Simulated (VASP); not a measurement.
Crystal: Ba4Te3.

```
Ba Te
1.0
     6.24715    0.00000    0.00000
     0.00000    6.24715    0.00000
     0.00000    0.00000    6.24715
Ba Te
4 3
Direct
  0.50000 0.50000 0.50000
  0.00000 0.50000 0.50000
  0.50000 0.00000 0.50000
  0.50000 0.50000 0.00000
  0.50000 0.00000 0.00000
  0.00000 0.50000 0.00000
  0.00000 0.00000 0.50000
```

The cell was generated, and may not be a known phase.

```yaml
Program: VASP 6.6.1
Task: relaxation of cell and atoms
Functional: PBE
Potentials_or_basis: VASP PAW PBE potentials, release 64 (Ba_sv, Te)
Cutoff: 600 eV
k_mesh: 4 × 4 × 4
Occupations: gaussian, width 0.1 eV
Spin: no spin polarisation
```

At the start: pressure 13.2 GPa; volume 34.83 Å³/atom.

Q: How do energy, volume and symmetry change on relaxing?

A: Over 3 steps the energy falls by 460.8 meV/atom and the volume is 50.25 Å³/atom (+44.3 %); space group Pm-3m (No. 221, to 0.1 Å) before and after.

Step by step:
```csv
step,energy change (eV),largest force (eV/Å),pressure (GPa),volume (Å³)
1,0.0000,0.0000,13.20,243.81
2,-3.2198,0.0000,-0.26,359.74
3,-3.2256,0.0000,0.05,351.73
```

Final structure:
```yaml
crystal:
  lattice:
    - [7.05889, 0.00000, 0.00000]
    - [0.00000, 7.05889, 0.00000]
    - [0.00000, 0.00000, 7.05889]
  atoms:
    - { symbol: Ba, position: [0.50000, 0.50000, 0.50000] }
    - { symbol: Ba, position: [0.00000, 0.50000, 0.50000] }
    - { symbol: Ba, position: [0.50000, 0.00000, 0.50000] }
    - { symbol: Ba, position: [0.50000, 0.50000, 0.00000] }
    - { symbol: Te, position: [0.50000, 0.00000, 0.00000] }
    - { symbol: Te, position: [0.00000, 0.50000, 0.00000] }
    - { symbol: Te, position: [0.00000, 0.00000, 0.50000] }
```

Caveat: the volume moved by over 15 % at a fixed basis, so the end points are rough; the highest band isn't always empty, so the run may have too few bands.

The PBE cell relaxation behind this (7 atoms in its input) took 10 min of wall time on one MPI rank of virtual AMD Turin. Launch command: `mpirun -np 1 vasp_std > vasp.out`. The host was shared with other jobs, which can slow a run.

A closer look at the VASP input:

The output of the VASP run above holds a warning:

```
Your highest band is occupied at some k-points! Unless you are
performing a calculation for an insulator or semiconductor, without
unoccupied bands, you have included TOO FEW BANDS!! Please increase
the parameter NBANDS in file INCAR to ensure that the highest band
is unoccupied at all k-points. It is always recommended to include
a few unoccupied bands to accelerate the convergence of
molecular-dynamics runs (even for insulators or semiconductors),
since the presence of unoccupied bands improves wavefunction
prediction and helps to suppress 'band-crossings'.
```

With 34 bands the highest one wasn't always empty. A run without an empty band can't tell whether further states should be occupied, and if they should, its results are off.

The run was repeated with this line in the INCAR, and nothing else changed:

```
NBANDS = 48
```

The warning no longer appears.

|  | first run | second run |
| --- | --- | --- |
| relaxed volume per atom (Å³) | 50.25 | 50.25 |
| relaxed length of the first cell vector (Å) | 7.059 | 7.059 |

Here the values hardly move, which could only be known by checking.

Both runs used VASP 6.6.1, the later one in a build with local bug fixes. The second took 5.6 min on one core of an Intel Xeon 6975P-C, on a shared host.
